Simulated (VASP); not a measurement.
# NbAgCl3 (Pm-3m) in VASP: notebook, part 2 of 2

VASP 6.6.1. Earlier steps stand in the parts before.

### Step 6. Relaxation of cell and atoms, PBE

This run uses another cell than the first one, of 24.73 Å³/atom.

File INCAR:

```
SYSTEM = NbAgCl3
PREC = Accurate
ENCUT = 600
EDIFF = 1E-6
ISMEAR = 0
SIGMA = 0.1
LREAL = .False.
LASPH = .True.
NELM = 80
ALGO = Normal
ISIF = 3
LWAVE = .False.
LCHARG = .False.
GGA = PE
IBRION = 2
NSW = 100
EDIFFG = -0.01
```

File KPOINTS:

```
regular mesh
0
Gamma
  8 8 8
  0 0 0
```

File POSCAR:

```
NbAgCl3
1.0
    4.9821598779      0.0000000000      0.0000000000
    0.0000000000      4.9821598779      0.0000000000
    0.0000000000      0.0000000000      4.9821598779
Nb Ag Cl
1 1 3
Direct
    0.0000000000      0.0000000000      0.0000000000
    0.5000000000      0.5000000000      0.5000000000
    0.0000000000      0.5000000000      0.5000000000
    0.5000000000      0.0000000000      0.5000000000
    0.5000000000      0.5000000000      0.0000000000
```

Potentials or basis: VASP PAW PBE potentials, release 64 (Nb_sv, Ag, Cl).

Launch:

```console
> cat potpaw_PBE.64/Nb_sv/POTCAR potpaw_PBE.64/Ag/POTCAR potpaw_PBE.64/Cl/POTCAR > POTCAR
> mpirun -np 1 vasp_std > vasp.out
```

OUTCAR:

```text
SYSTEM = NbAgCl3
   PREC = Accurate
   ENCUT = 600
   EDIFF = 1E-6
   ISMEAR = 0
   LREAL = .False.
   LASPH = .True.
   NELM = 80
   ISIF = 3
   GGA = PE
   IBRION = 2
   NSW = 100
   EDIFFG = -0.01

 ion  position               nearest neighbor table
   1  0.000  0.000  0.000-
   2  0.500  0.500  0.500-   3 2.49   4 2.49   5 2.49   5 2.49   4 2.49   3 2.49
   3  0.000  0.500  0.500-   2 2.49   2 2.49
   4  0.500  0.000  0.500-   2 2.49   2 2.49
   5  0.500  0.500  0.000-   2 2.49   2 2.49

  LATTYP: Found a simple cubic cell.
 ALAT       =     4.9821598779

  Lattice vectors:

 A1 = (   4.9821598779,   0.0000000000,   0.0000000000)
 A2 = (   0.0000000000,   4.9821598779,   0.0000000000)
 A3 = (   0.0000000000,   0.0000000000,   4.9821598779)

Analysis of symmetry for initial positions (statically):
=====================================================================
 Subroutine PRICEL returns:
 Original cell was already a primitive cell.

 Routine SETGRP: Setting up the symmetry group for a
 simple cubic supercell.

 Subroutine GETGRP returns: Found 48 space group operations
 (whereof 48 operations were pure point group operations)
 out of a pool of 48 trial point group operations.

The static configuration has the point symmetry O_h .

Analysis of symmetry for dynamics (positions and initial velocities):
=====================================================================
 Subroutine PRICEL returns:
 Original cell was already a primitive cell.

 Routine SETGRP: Setting up the symmetry group for a
 simple cubic supercell.

 Subroutine GETGRP returns: Found 48 space group operations
 (whereof 48 operations were pure point group operations)
 out of a pool of 48 trial point group operations.

The dynamic configuration has the point symmetry O_h .

 Subroutine INISYM returns: Found 48 space group operations
 (whereof 48 operations are pure point group operations),
 and found     1 'primitive' translations

----------------------------------------------------------------------------------------

                                     Primitive cell

  volume of cell :     123.6668

  direct lattice vectors                    reciprocal lattice vectors
     4.982159878  0.000000000  0.000000000     0.200716160  0.000000000  0.000000000
     0.000000000  4.982159878  0.000000000     0.000000000  0.200716160  0.000000000
     0.000000000  0.000000000  4.982159878     0.000000000  0.000000000  0.200716160

  length of vectors
     4.982159878  4.982159878  4.982159878     0.200716160  0.200716160  0.200716160

  position of ions in fractional coordinates (direct lattice)
     0.000000000  0.000000000  0.000000000
[... 118 lines left out ...]
  energy-cutoff  :      600.00
  volume of cell :      123.67
 maximum number of plane-waves:      4224
 NGX is ok and might be reduce to    40
   NGX = 19   NGY = 19   NGZ = 19

--------------------------------------- Ionic step        1  -------------------------------------------

 number of electron      44.9999999 magnetization

 Free energy of the ion-electron system (eV)
  ---------------------------------------------------
  ext. energy  EPLUGINS =         0.00000000
  ---------------------------------------------------
  free energy    TOTEN  =       -15.09623676 eV

  energy without entropy =      -14.99206654  energy(sigma->0) =      -15.04415165

------------------------ aborting loop because EDIFF is reached ----------------------------------------

  FORCE on cell =-STRESS in cart. coord.  units (eV):
  Direction    XX          YY          ZZ          XY          YZ          ZX
  --------------------------------------------------------------------------------------
  -------------------------------------------------------------------------------------
  Total        0.2194525      0.2194525      0.2194525      0.0000000      0.0000000     -0.0000000
  in kB        2.8431399      2.8431399      2.8431399      0.0000000      0.0000000     -0.0000000
  external PRESSURE =       2.8431399 kB  Pullay stress =       0.0000000 kB

 VOLUME and BASIS-vectors are now :
 -----------------------------------------------------------------------------
  energy-cutoff  :      600.00
  volume of cell :      123.67
      direct lattice vectors                 reciprocal lattice vectors
     4.982159878  0.000000000  0.000000000     0.200716160  0.000000000  0.000000000
     0.000000000  4.982159878  0.000000000     0.000000000  0.200716160  0.000000000
     0.000000000  0.000000000  4.982159878     0.000000000  0.000000000  0.200716160

 POSITION                                       TOTAL-FORCE (eV/Angst)
 -----------------------------------------------------------------------------------
      0.00000      0.00000      0.00000         0.000000      0.000000      0.000000
      2.49108      2.49108      2.49108         0.000000      0.000000      0.000000
      0.00000      2.49108      2.49108         0.000000      0.000000      0.000000
      2.49108      0.00000      2.49108         0.000000      0.000000      0.000000
      2.49108      2.49108      0.00000         0.000000      0.000000      0.000000
 -----------------------------------------------------------------------------------
    total drift:                                0.000000      0.000000     -0.000000

  FREE ENERGIE OF THE ION-ELECTRON SYSTEM (eV)
  ---------------------------------------------------
  free  energy   TOTEN  =       -15.0962367574 eV

  energy  without entropy=      -14.9920665408  energy(sigma->0) =      -15.04415165

--------------------------------------- Ionic step        2  -------------------------------------------

 number of electron      44.9999999 magnetization

 Free energy of the ion-electron system (eV)
  ---------------------------------------------------
  ext. energy  EPLUGINS =         0.00000000
  ---------------------------------------------------
  free energy    TOTEN  =       -15.09698706 eV

  energy without entropy =      -14.99145115  energy(sigma->0) =      -15.04421911

 E-fermi :   4.4291     XC(G=0):  -9.2698

 val. band max:        4.4257862203   @ k =   0.3750   0.2500   0.2500
 cond. band min:       4.4293999373   @ k =   0.3750   0.2500   0.1250
 fundamental gap:      0.0036137170
 Fermi energy:         4.4290720360

 k-point     1 :       0.0000    0.0000    0.0000
  band No.  band energies     occupation
      1     -51.7038      2.00000
      2     -27.7527      2.00000
      3     -27.7527      2.00000
      4     -27.7527      2.00000
      5     -11.7940      2.00000
      6     -11.0347      2.00000
[... 709 lines left out ...]
     26       4.7814      0.00000
     27       6.2237      0.00000

 [... further k-points ...]

------------------------ aborting loop because EDIFF is reached ----------------------------------------

  FORCE on cell =-STRESS in cart. coord.  units (eV):
  Direction    XX          YY          ZZ          XY          YZ          ZX
  --------------------------------------------------------------------------------------
  -------------------------------------------------------------------------------------
  Total        0.0123927      0.0123927      0.0123927      0.0000000      0.0000000     -0.0000000
  in kB        0.1595397      0.1595397      0.1595397      0.0000000      0.0000000     -0.0000000
  external PRESSURE =       0.1595397 kB  Pullay stress =       0.0000000 kB

 VOLUME and BASIS-vectors are now :
 -----------------------------------------------------------------------------
  energy-cutoff  :      600.00
  volume of cell :      124.45
      direct lattice vectors                 reciprocal lattice vectors
     4.992709077  0.000000000 -0.000000000     0.200292063 -0.000000000 -0.000000000
     0.000000000  4.992709077 -0.000000000    -0.000000000  0.200292063 -0.000000000
     0.000000000  0.000000000  4.992709077     0.000000000  0.000000000  0.200292063

 POSITION                                       TOTAL-FORCE (eV/Angst)
 -----------------------------------------------------------------------------------
      0.00000      0.00000      0.00000        -0.000000     -0.000000      0.000000
      2.49635      2.49635      2.49635        -0.000000     -0.000000      0.000000
      0.00000      2.49635      2.49635         0.000000      0.000000      0.000000
      2.49635      0.00000      2.49635         0.000000      0.000000      0.000000
      2.49635      2.49635     -0.00000         0.000000      0.000000      0.000000
 -----------------------------------------------------------------------------------
    total drift:                                0.000000      0.000000     -0.000000

  FREE ENERGIE OF THE ION-ELECTRON SYSTEM (eV)
  ---------------------------------------------------
  free  energy   TOTEN  =       -15.0969870606 eV

  energy  without entropy=      -14.9914511518  energy(sigma->0) =      -15.04421911

 reached required accuracy - stopping structural energy minimisation
```

CONTCAR:

```text
NbAgCl3
   1.00000000000000
     4.9927090767277882    0.0000000000000000   -0.0000000000000000
     0.0000000000000000    4.9927090767277882   -0.0000000000000000
     0.0000000000000000    0.0000000000000000    4.9927090767277882
  Nb              Ag              Cl
     1     1     3
Direct
     0.0000000000000000    0.0000000000000000    0.0000000000000000
     0.5000000000000000    0.5000000000000000    0.5000000000000000
     0.0000000000000000    0.5000000000000000    0.5000000000000000
     0.5000000000000000    0.0000000000000000    0.5000000000000000
     0.5000000000000000    0.5000000000000000    0.0000000000000000

  0.00000000E+00  0.00000000E+00  0.00000000E+00
  0.00000000E+00  0.00000000E+00  0.00000000E+00
  0.00000000E+00  0.00000000E+00  0.00000000E+00
  0.00000000E+00  0.00000000E+00  0.00000000E+00
  0.00000000E+00  0.00000000E+00  0.00000000E+00
```

Wall time 6.5 min (1 thread of Intel Xeon 8259CL, shared host); peak memory 0.35 GiB.

What came out:

* Free energy: -15.0970 eV
* Relaxed volume: 24.89 Å³/atom
* Relaxed cell: a = 4.993 Å, b = 4.993 Å, c = 4.993 Å, α = 90.00°, β = 90.00°, γ = 90.00°
* Space group after relaxing (to 0.1 Å): Pm-3m (No. 221)
* Energy gained by relaxing: 0.2 meV/atom
* Ionic steps: 2
* Pressure after relaxing: 0.0 GPa

The path:
```tsv
step	energy change (eV)	largest force (eV/Å)	pressure (GPa)	volume (Å³)
1	0.0000	0.0000	0.28	123.67
2	-0.0008	0.0000	0.02	124.45
```

Final structure:
```
Nb Ag Cl
1.0
     4.99271    0.00000    0.00000
     0.00000    4.99271    0.00000
     0.00000    0.00000    4.99271
Nb Ag Cl
1 1 3
Cartesian
  0.0000 0.0000 0.0000
  2.4964 2.4964 2.4964
  0.0000 2.4964 2.4964
  2.4964 0.0000 2.4964
  2.4964 2.4964 0.0000
```

Caveat: the highest band isn't always empty, so the run may have too few bands.

### Step 7. Overview

```tsv
task	cell	k mesh	cutoff (eV)	gap on the mesh (eV)	pressure (GPa)	relaxed volume (Å³/atom)
single point	a = 4.751 Å, 5 atoms	4 × 4 × 4	520	none	8.5	-
single point	a = 4.982 Å, 5 atoms	4 × 4 × 4	520	none	-0.1	-
single point	a = 4.996 Å, 5 atoms	8 × 8 × 8	520	none	-0.1	-
relaxation of cell and atoms	relaxed from a = 4.751 Å, 5 atoms	4 × 4 × 4	600	-	0.0	24.67
relaxation of cell and atoms	relaxed from a = 4.982 Å, 5 atoms	8 × 8 × 8	600	-	0.0	24.89
```

Alike in all rows: level PBE; potentials or basis VASP PAW PBE potentials, release 64 (Nb_sv, Ag, Cl); no spin polarisation; smearing gaussian 0.1 eV.

Caveats: an odd number of electrons without spin polarisation forces a metal (at least some runs); a magnetic or distorted state may lie lower (at least some runs); the highest band isn't always empty, so the run may have too few bands (at least some runs); the cell stands under pressure (at least some runs); the volume moved by over 15 % at a fixed basis, so the end points are rough (at least some runs).

Total energies depend on the potentials used, so only differences within one code and one set of settings carry meaning.

Refining the calculation:

The output of one of the VASP runs behind these results (NbAgCl3, PBE, 4×4×4 mesh; its input isn't in this part, but step 7 uses its results) holds a warning:

```
Your highest band is occupied at some k-points! Unless you are
performing a calculation for an insulator or semiconductor, without
unoccupied bands, you have included TOO FEW BANDS!! Please increase
the parameter NBANDS in file INCAR to ensure that the highest band
is unoccupied at all k-points. It is always recommended to include
a few unoccupied bands to accelerate the convergence of
molecular-dynamics runs (even for insulators or semiconductors),
since the presence of unoccupied bands improves wavefunction
prediction and helps to suppress 'band-crossings'.
```

With 27 bands the highest one wasn't always empty. A run without an empty band can't tell whether further states should be occupied, and if they should, its results are off.

The run was repeated with this line in the INCAR, and nothing else changed:

```
NBANDS = 38
```

The warning no longer appears.

|  | first run | second run |
| --- | --- | --- |
| relaxed volume per atom (Å³) | 24.67 | 24.68 |

Here the values hardly move, which could only be known by checking.

Both runs used VASP 6.6.1, the later one in a build with local bug fixes. The second took 95 s on one core of an Intel Xeon Platinum 8259CL, on a shared host.
